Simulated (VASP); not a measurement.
## HfTe with RPBE + D4: from relaxation to properties

Aim: relax HfTe, then compute properties on the relaxed cell. The steps: relaxing cell and atoms (RPBE + D4), second relaxation, single point with fields (RPBE + D4), band structure (RPBE + D4), total and projected DOS (RPBE + D4), bands along the symmetry lines (r2SCAN), bands along the symmetry lines (TB-mBJ) and total and projected DOS (RPBE + D4) with a changed input. The cell is invented: it takes the structure of COD entry 9008617, CeTe (space group 225 there), with some of its atoms replaced by other elements, volume scaled by an estimate. It may not be a known or stable phase.

Main program and level: VASP 6.6.1; RPBE with D4; plane waves and PAW (Hf_pv, Te), in the first sound run; inputs show where later runs differ.

The structure was built from a prototype and need not be the compound's stable phase.

### Step 1. Starting point

Before any relaxation, the start is as follows. It takes space group Fm-3m (No. 225, cubic). Conventional cell: a = 5.941 Å, b = 5.941 Å, c = 5.941 Å, α = 90.00°, β = 90.00°, γ = 90.00°. Nearest to Hf lie 6 Te at 2.97 Å. Nearest to Te lie 6 Hf at 2.97 Å. It derives from CeTe. It takes the structure of COD entry 9008617, CeTe (space group 225 there), with some of its atoms replaced by other elements, volume scaled by an estimate. Farther neighbours and most contacts between anions are not listed.

Coordinates:

```cif
data_structure
_symmetry_space_group_name_H-M 'P 1'
_symmetry_Int_Tables_number 1
_cell_length_a 4.2011
_cell_length_b 4.2011
_cell_length_c 4.2011
_cell_angle_alpha 60.000
_cell_angle_beta 60.000
_cell_angle_gamma 60.000
_cell_volume 52.43
loop_
_atom_site_label
_atom_site_type_symbol
_atom_site_fract_x
_atom_site_fract_y
_atom_site_fract_z
_atom_site_occupancy
Hf1 Hf 0.00000 0.00000 0.00000 1
Te2 Te 0.50000 0.50000 0.50000 1
```

### Step 2. Relaxing cell and atoms (RPBE + D4)

Properties are meant for the cell that this level of theory prefers, so cell and atoms are relaxed first (ISIF = 3) until forces and stress are small; EDIFFG sets the threshold. RPBE by itself binds more weakly than PBE and expands cells. A dispersion term adds the long-range attraction that semilocal functionals lack. D4 lets the coefficients depend on atomic charges too.

INCAR reads:

```
SYSTEM = HfTe
PREC = Accurate
ENCUT = 400
EDIFF = 1E-06
NELM = 100
ISMEAR = 0
SIGMA = 0.05
LREAL = .FALSE.
ALGO = Normal
GGA = RP
IVDW = 13
LORBIT = 11
LWAVE = .FALSE.
LCHARG = .FALSE.
IBRION = 2
NSW = 60
ISIF = 3
EDIFFG = -0.01
```

POSCAR reads:

```
HfTe
1.0
    0.0000000000      2.9706270000      2.9706270000
    2.9706270000      0.0000000000      2.9706270000
    2.9706270000      2.9706270000      0.0000000000
Hf Te
1 1
Direct
    0.0000000000      0.0000000000      0.0000000000
    0.5000000000      0.5000000000      0.5000000000
```

KPOINTS reads:

```
Automatic mesh
0
Gamma
7 7 7
0 0 0
```

PAW data sets: Hf_pv and Te (PBE family, release 64).

Command:

```sh
> mpirun -np 1 vasp_std
```

What it wrote:

```text
[banner, memory and clock lines left out]
running    1 mpi-ranks, on    1 nodes
 distrk:  each k-point on    1 cores,    1 groups
 distr:  one band on    1 cores,    1 groups

 POSCAR found type information on POSCAR HfTe
 POSCAR found :  2 types and       2 ions
|                                                                             |
|               ----> ADVICE to this user running VASP <----                  |
|                                                                             |
|     You enforced a specific xc type in the INCAR file but a different       |
|     [... a line on the potential file left out ...]
|     I HOPE YOU KNOW WHAT YOU ARE DOING!                                     |
|                                                                             |

 LDA part: xc-table for (Slater+PW92), standard interpolation
 POSCAR, INCAR and KPOINTS ok, starting setup
 FFT: planning ... GRIDC
 FFT: planning ... GRID_SOFT
 FFT: planning ... GRID
 WAVECAR not read
 entering main loop
       N       E                     dE             d eps       ncg     rms          rms(c)
DAV:   1     0.350504297989E+02    0.35050E+02   -0.67083E+03   504   0.933E+02
DAV:   2    -0.110328647327E+02   -0.46083E+02   -0.43925E+02   620   0.178E+02
DAV:   3    -0.130561615318E+02   -0.20233E+01   -0.20076E+01   616   0.299E+01
DAV:   4    -0.130938861097E+02   -0.37725E-01   -0.35985E-01   604   0.457E+00
DAV:   5    -0.130950522270E+02   -0.11661E-02   -0.11655E-02   628   0.611E-01    0.270E+01
DAV:   6    -0.125474101640E+02    0.54764E+00   -0.14358E+00   512   0.653E+00    0.185E+01
DAV:   7    -0.125261034352E+02    0.21307E-01   -0.39097E-01   588   0.374E+00    0.358E+00
DAV:   8    -0.125128381377E+02    0.13265E-01   -0.79783E-02   524   0.163E+00    0.309E-01
DAV:   9    -0.125128414769E+02   -0.33392E-05   -0.32146E-03   552   0.428E-01    0.143E-01
DAV:  10    -0.125128519322E+02   -0.10455E-04   -0.11285E-04   600   0.788E-02    0.710E-02
DAV:  11    -0.125128589869E+02   -0.70547E-05   -0.74263E-05   568   0.532E-02    0.477E-02
DAV:  12    -0.125128542455E+02    0.47414E-05   -0.11614E-05   532   0.222E-02    0.659E-03
DAV:  13    -0.125128537816E+02    0.46389E-06   -0.56972E-07   308   0.637E-03
|                                                                             |
|           W    W    AA    RRRRR   N    N  II  N    N   GGGG   !!!           |
|           W    W   A  A   R    R  NN   N  II  NN   N  G    G  !!!           |
|           W    W  A    A  R    R  N N  N  II  N N  N  G       !!!           |
|           W WW W  AAAAAA  RRRRR   N  N N  II  N  N N  G  GGG   !            |
|           WW  WW  A    A  R   R   N   NN  II  N   NN  G    G                |
|           W    W  A    A  R    R  N    N  II  N    N   GGGG   !!!           |
|                                                                             |
|     Your highest band is occupied at some k-points! Unless you are          |
|     performing a calculation for an insulator or semiconductor, without     |
|     unoccupied bands, you have included TOO FEW BANDS!! Please increase     |
|     the parameter NBANDS in file INCAR to ensure that the highest band      |
|     is unoccupied at all k-points. It is always recommended to include      |
|     a few unoccupied bands to accelerate the convergence of                 |
|     molecular-dynamics runs (even for insulators or semiconductors),        |
|     since the presence of unoccupied bands improves wavefunction            |
|     prediction and helps to suppress 'band-crossings'.                      |
|                                                                             |

   1 F= -.13767558E+02 E0= -.13765041E+02  d E =-.137676E+02
 curvature:   0.00 expect dE= 0.000E+00 dE for cont linesearch  0.000E+00
 trial: gam= 0.00000 g(F)=  0.564E-60 g(S)=  0.387E+00 ort = 0.000E+00 (trialstep = 0.100E+01)
 search vector abs. value=  0.387E+00
 bond charge predicted
       N       E                     dE             d eps       ncg     rms          rms(c)
DAV:   1    -0.140188951631E+02   -0.15060E+01   -0.42891E+01   488   0.524E+01    0.122E+01
DAV:   2    -0.126995393396E+02    0.13194E+01   -0.19278E+00   492   0.116E+01    0.571E+00
DAV:   3    -0.122734924879E+02    0.42605E+00   -0.12184E+00   540   0.830E+00    0.458E+00
DAV:   4    -0.122701430537E+02    0.33494E-02   -0.17357E-02   528   0.116E+00    0.373E+00
DAV:   5    -0.122646293457E+02    0.55137E-02   -0.19020E-02   532   0.700E-01    0.459E-01
DAV:   6    -0.122644482498E+02    0.18110E-03   -0.11861E-03   544   0.270E-01    0.193E-01
DAV:   7    -0.122644804092E+02   -0.32159E-04   -0.13338E-04   624   0.905E-02    0.337E-02
DAV:   8    -0.122644847715E+02   -0.43623E-05   -0.76323E-06   532   0.191E-02    0.296E-02
DAV:   9    -0.122644852012E+02   -0.42968E-06   -0.29085E-06   532   0.148E-02
|                                                                             |
|           W    W    AA    RRRRR   N    N  II  N    N   GGGG   !!!           |
|           W    W   A  A   R    R  NN   N  II  NN   N  G    G  !!!           |
|           W    W  A    A  R    R  N N  N  II  N N  N  G       !!!           |
|           W WW W  AAAAAA  RRRRR   N  N N  II  N  N N  G  GGG   !            |
|           WW  WW  A    A  R   R   N   NN  II  N   NN  G    G                |
|           W    W  A    A  R    R  N    N  II  N    N   GGGG   !!!           |
|                                                                             |
|     Your highest band is occupied at some k-points! Unless you are          |
|     performing a calculation for an insulator or semiconductor, without     |
|     unoccupied bands, you have included TOO FEW BANDS!! Please increase     |
|     the parameter NBANDS in file INCAR to ensure that the highest band      |
|     is unoccupied at all k-points. It is always recommended to include      |
|     a few unoccupied bands to accelerate the convergence of                 |
|     molecular-dynamics runs (even for insulators or semiconductors),        |
|     since the presence of unoccupied bands improves wavefunction            |
|     prediction and helps to suppress 'band-crossings'.                      |
|                                                                             |

   2 F= -.13783973E+02 E0= -.13782656E+02  d E =-.164157E-01
[...]
|     Your highest band is occupied at some k-points! Unless you are          |
[...]
3 F= -.13879954E+02 E0= -.13878327E+02  d E =-.112397E+00
 curvature:  -0.23 expect dE=-0.679E-04 dE for cont linesearch -0.679E-04
 ZBRENT: interpolating
 opt :   0.5533  next Energy=   -13.880013 (dE=-0.112E+00)
 bond charge predicted
       N       E                     dE             d eps       ncg     rms          rms(c)
DAV:   1    -0.124854816790E+02    0.26690E-02   -0.52305E-03   492   0.573E-01    0.129E-01
DAV:   2    -0.124853145422E+02    0.16714E-03   -0.25866E-04   504   0.130E-01    0.635E-02
DAV:   3    -0.124852651248E+02    0.49417E-04   -0.15247E-04   552   0.893E-02    0.506E-02
DAV:   4    -0.124852651344E+02   -0.96134E-08   -0.22278E-06   448   0.129E-02
|                                                                             |
|           W    W    AA    RRRRR   N    N  II  N    N   GGGG   !!!           |
|           W    W   A  A   R    R  NN   N  II  NN   N  G    G  !!!           |
|           W    W  A    A  R    R  N N  N  II  N N  N  G       !!!           |
|           W WW W  AAAAAA  RRRRR   N  N N  II  N  N N  G  GGG   !            |
|           WW  WW  A    A  R   R   N   NN  II  N   NN  G    G                |
|           W    W  A    A  R    R  N    N  II  N    N   GGGG   !!!           |
|                                                                             |
|     Your highest band is occupied at some k-points! Unless you are          |
|     performing a calculation for an insulator or semiconductor, without     |
|     unoccupied bands, you have included TOO FEW BANDS!! Please increase     |
|     the parameter NBANDS in file INCAR to ensure that the highest band      |
|     is unoccupied at all k-points. It is always recommended to include      |
|     a few unoccupied bands to accelerate the convergence of                 |
|     molecular-dynamics runs (even for insulators or semiconductors),        |
|     since the presence of unoccupied bands improves wavefunction            |
|     prediction and helps to suppress 'band-crossings'.                      |
|                                                                             |

   4 F= -.13879977E+02 E0= -.13878364E+02  d E =-.112420E+00
 curvature:  -0.20 expect dE=-0.179E-05 dE for cont linesearch -0.179E-05
 trial: gam=-0.00475 g(F)=  0.203E-58 g(S)=  0.884E-05 ort = 0.185E-02 (trialstep = 0.911E+00)
 search vector abs. value=  0.302E-09
 reached required accuracy - stopping structural energy minimisation
```

Run time: 12 s. Hardware: 1 MPI rank of Intel Xeon 6975P-C (Granite Rapids), shared host; peak memory 0.16 GiB.

The logs omit lines about the potential files and the build; timing stands in the text.

Parts of OUTCAR (step 2):

```text
ion  position               nearest neighbor table
   1  0.000  0.000  0.000-   2 2.97   2 2.97   2 2.97   2 2.97   2 2.97   2 2.97
   2  0.500  0.500  0.500-   1 2.97   1 2.97   1 2.97   1 2.97   1 2.97   1 2.97

  LATTYP: Found a face centered cubic cell.
 ALAT       =     5.9412540000

 Subroutine GETGRP returns: Found 48 space group operations
 (whereof 48 operations were pure point group operations)

The static configuration has the point symmetry O_h .

 Found     20 irreducible k-points:

   k-points           NKPTS =     20   k-points in BZ     NKDIM =     20   number of bands    NBANDS=     12

   dimension x,y,z NGX =    28 NGY =   28 NGZ =   28
   dimension x,y,z NGXF=    56 NGYF=   56 NGZF=   56

   ENCUT  =  400.0 eV  29.40 Ry    5.42 a.u.   6.85  6.85  6.85*2*pi/ulx,y,z

   NELECT =      16.0000    total number of electrons

 k-points in reciprocal lattice and weights: Automatic mesh
   0.00000000  0.00000000  0.00000000       0.003
   0.14285714  0.00000000  0.00000000       0.023
   0.28571429  0.00000000  0.00000000       0.023
   0.42857143  0.00000000  0.00000000       0.023
   0.14285714  0.14285714  0.00000000       0.017
   0.28571429  0.14285714  0.00000000       0.070
   0.42857143  0.14285714  0.00000000       0.070
  -0.42857143  0.14285714  0.00000000       0.070
  -0.28571429  0.14285714  0.00000000       0.070
[...]
-0.42857143  0.42857143  0.14285714       0.070
  -0.28571429  0.42857143  0.14285714       0.070

 average (electrostatic) potential at core
       1 -35.3328       2 -87.4460

 E-fermi :   8.6742

 k-point     1 :       0.0000    0.0000    0.0000
  band No.  band energies     occupation
    ...
      8       7.5120      2.00000
      9       7.5120      2.00000
     10       7.5120      2.00000
     11       8.1280      2.00000
     12       8.1280      2.00000

 k-point     2 :       0.1429    0.0000    0.0000
  band No.  band energies     occupation
    ...
      6       5.4386      2.00000
      7       5.4386      2.00000
      8       7.8552      2.00000
      9       7.8552      2.00000
     10       7.9799      2.00000
     11       9.4435      0.00000
     12       9.4435      0.00000

 k-point     3 :       0.2857    0.0000    0.0000
  band No.  band energies     occupation
    ...
      6       4.3854      2.00000
      7       4.3854      2.00000
      8       8.3664      2.00000
      9       8.5996      1.96506
     10       8.5996      1.96506
     11      11.5366      0.00000
     12      11.5366      0.00000

  DFT-D4 for vdW energy calculation

  Edisp (eV):   -1.39471

  Total      -0.01105    -0.01105    -0.01105    -0.00000    -0.00000     0.00000
  in kB      -0.37099    -0.37099    -0.37099    -0.00000    -0.00000     0.00000
  external pressure =       -0.37 kB  Pullay stress =        0.00 kB

  energy-cutoff  :      400.00
  volume of cell :       47.72
      direct lattice vectors                 reciprocal lattice vectors
    -0.000000000  2.878904234  2.878904234    -0.173677191  0.173677191  0.173677191
     2.878904234 -0.000000000  2.878904234     0.173677191 -0.173677191  0.173677191
     2.878904234  2.878904234 -0.000000000     0.173677191  0.173677191 -0.173677191

 POSITION                                       TOTAL-FORCE (eV/Angst)
 -----------------------------------------------------------------------------------
      2.87890      5.75781      2.87890         0.000000     -0.000000     -0.000000
      2.87890      2.87890      2.87890        -0.000000      0.000000      0.000000
 -----------------------------------------------------------------------------------
    total drift:                                0.000000      0.000000      0.000000

  FREE ENERGIE OF THE ION-ELECTRON SYSTEM (eV)
  ---------------------------------------------------
  free  energy   TOTEN  =       -13.8799774194 eV

  energy  without entropy=      -13.8767511152  energy(sigma->0) =      -13.87836427

 reached required accuracy - stopping structural energy minimisation

 total charge
# of ion       s       p       d       tot
------------------------------------------
    1        0.265   6.263   1.689   8.216
    2        1.325   2.119   0.103   3.547
--------------------------------------------------
tot          1.590   8.382   1.792  11.763

[... 3 further parts left out ...]
```

CONTCAR:

```
HfTe
   1.00000000000000
    -0.0000000000000000    2.8789042344033962    2.8789042344033962
     2.8789042344033962   -0.0000000000000000    2.8789042344033962
     2.8789042344033962    2.8789042344033962   -0.0000000000000000
  Hf              Te
     1     1
Direct
     1.0000000000000000    0.0000000000000000    1.0000000000000000
     0.5000000000000000    0.5000000000000000    0.5000000000000000
```

The k-mesh is coarse for a metal. Harder data sets than Hf_pv exist (the GW ones), and pressures, volumes and forces can shift noticeably with them. The PAW data sets were made with PBE, which is usual practice but a small mismatch for other functionals. After so large a change of volume the plane waves of the start cell no longer fit, so the final stress carries a basis-set error. The run keeps the 48 symmetry operations of its start, so it cannot find a distortion of lower symmetry.

Relaxation path:

```csv
step,energy less that of the first step (eV),largest force (eV/Å),pressure (GPa),volume (Å³)
1,0.0000,0.0000,-7.07,52.43
2,-0.0164,0.0000,9.28,44.13
3,-0.1124,0.0000,-0.21,47.81
4,-0.1124,0.0000,-0.04,47.72
```

```csv
"conventional cell, symmetrised",before,after,change
a (Å),5.941,5.758,-3.1 %
b (Å),5.941,5.758,-3.1 %
c (Å),5.941,5.758,-3.1 %
volume (Å³/atom),26.21,23.86,-9.0 %
```

Final coordinates:

```xyz
2
Lattice="0.0000 2.8789 2.8789 2.8789 0.0000 2.8789 2.8789 2.8789 0.0000" Properties=species:S:1:pos:R:3 pbc="T T T"
Hf    0.0000    0.0000    0.0000
Te    2.8789    2.8789    2.8789
```

This step gave:

```yaml
electrons: 16
bands: 12
irreducible_k_points: 20
symmetry_operations: 48
free_energy_toten: -13.88 eV
energy_at_zero_smearing: -13.88 eV
fermi_energy: 8.674 eV
pressure: -0.03710 GPa
metallic_judged_on_the_points_sampled: yes
scf_cycles_over_all_ionic_steps: 34
```

It ends with forces that vanish by symmetry and a pressure of -0.04 GPa.

### Rerun: too few bands and LASPH was left off

The log of the cell relaxation in step 2 has this warning:

```text
 -----------------------------------------------------------------------------
|                                                                             |
|           W    W    AA    RRRRR   N    N  II  N    N   GGGG   !!!           |
|           W    W   A  A   R    R  NN   N  II  NN   N  G    G  !!!           |
|           W    W  A    A  R    R  N N  N  II  N N  N  G       !!!           |
|           W WW W  AAAAAA  RRRRR   N  N N  II  N  N N  G  GGG   !            |
|           WW  WW  A    A  R   R   N   NN  II  N   NN  G    G                |
|           W    W  A    A  R    R  N    N  II  N    N   GGGG   !!!           |
|                                                                             |
|     Your highest band is occupied at some k-points! Unless you are          |
|     performing a calculation for an insulator or semiconductor, without     |
|     unoccupied bands, you have included TOO FEW BANDS!! Please increase     |
|     the parameter NBANDS in file INCAR to ensure that the highest band      |
|     is unoccupied at all k-points. It is always recommended to include      |
|     a few unoccupied bands to accelerate the convergence of                 |
|     molecular-dynamics runs (even for insulators or semiconductors),        |
|     since the presence of unoccupied bands improves wavefunction            |
|     prediction and helps to suppress 'band-crossings'.                      |
|                                                                             |
 -----------------------------------------------------------------------------
```

With 12 bands, the top one holds electrons at some k points. With no empty band above it, the run can't tell whether further states should hold some too. If they should, the Fermi level and all that follows from it are off.

The input of the same run doesn't set LASPH, which is off by default. Inside the PAW spheres, exchange and correlation then miss part of what the density's non-spherical shape contributes. That usually matters most for d and f shells, such as those of Hf, and VASP doesn't warn of it.

The rerun has more bands and turns LASPH on. Changes to INCAR:

```diff
+KPAR = 2
+NBANDS = 32
+LASPH = .TRUE.
```

KPAR shares the k points among the ranks. Started by `mpirun -np 2 vasp_std`, it ends with:

```text
DAV:   2    -0.124854512869E+02    0.14719E-03   -0.20630E-04  1464   0.614E-02    0.707E-02
DAV:   3    -0.124854025377E+02    0.48749E-04   -0.75009E-05  1464   0.350E-02    0.444E-02
DAV:   4    -0.124854030574E+02   -0.51966E-06   -0.40991E-06  1576   0.790E-03
   4 F= -.13880023E+02 E0= -.13878412E+02  d E =-.112439E+00
 curvature:  -0.20 expect dE=-0.253E-05 dE for cont linesearch -0.253E-05
 trial: gam=-0.00564 g(F)=  0.168E-58 g(S)=  0.125E-04 ort = 0.220E-02 (trialstep = 0.911E+00)
 search vector abs. value=  0.501E-09
 reached required accuracy - stopping structural energy minimisation
```

The runs side by side:

| run | bands | LASPH | volume (Å³/atom) | lattice constant a (Å) | wall time |
| --- | --- | --- | --- | --- | --- |
| first run | 12 | off | 23.861 | 5.758 | 12 s |
| the same again | 12 | off | 23.861 | 5.758 | 15 s |
| test | 24 | on | 23.860 | 5.758 | 28 s |
| rerun | 32 | on | 23.862 | 5.758 | 28 s |

The last step of the series changes these results by at most 0.002 Å³/atom and 0.001 Å, which is about how well the rerun is converged in these settings. The warning on the bands is gone from the rerun's log. The first run was on 1 MPI rank of Intel Xeon 6975P-C (Granite Rapids), shared host. The new runs used another build of VASP 6.6.1, on 2 MPI ranks of AMD EPYC (Zen 3) in a virtual machine, shared host.

The volume goes from 23.861 to 23.862 Å³/atom (0.0 %). The other numbers above are still those of the first settings.

[end of part 1 of 4]

[Lines on the potential files, build, host, timing and source positions are cut from VASP's logs without a mark.]

[Logs are printed without paths, hosts, clocks, repeated set-up lines and the standing remarks that a program may print on its own settings, such as how far it seeks lower states.]

[Hosts, paths, dates, database ids (printed as entryN), source tags and the programs' standing remarks are cut or masked in the printed files.]

[In band tables of VASP the shares of atoms and orbitals are scaled to a sum of 1 inside the atoms' spheres.]
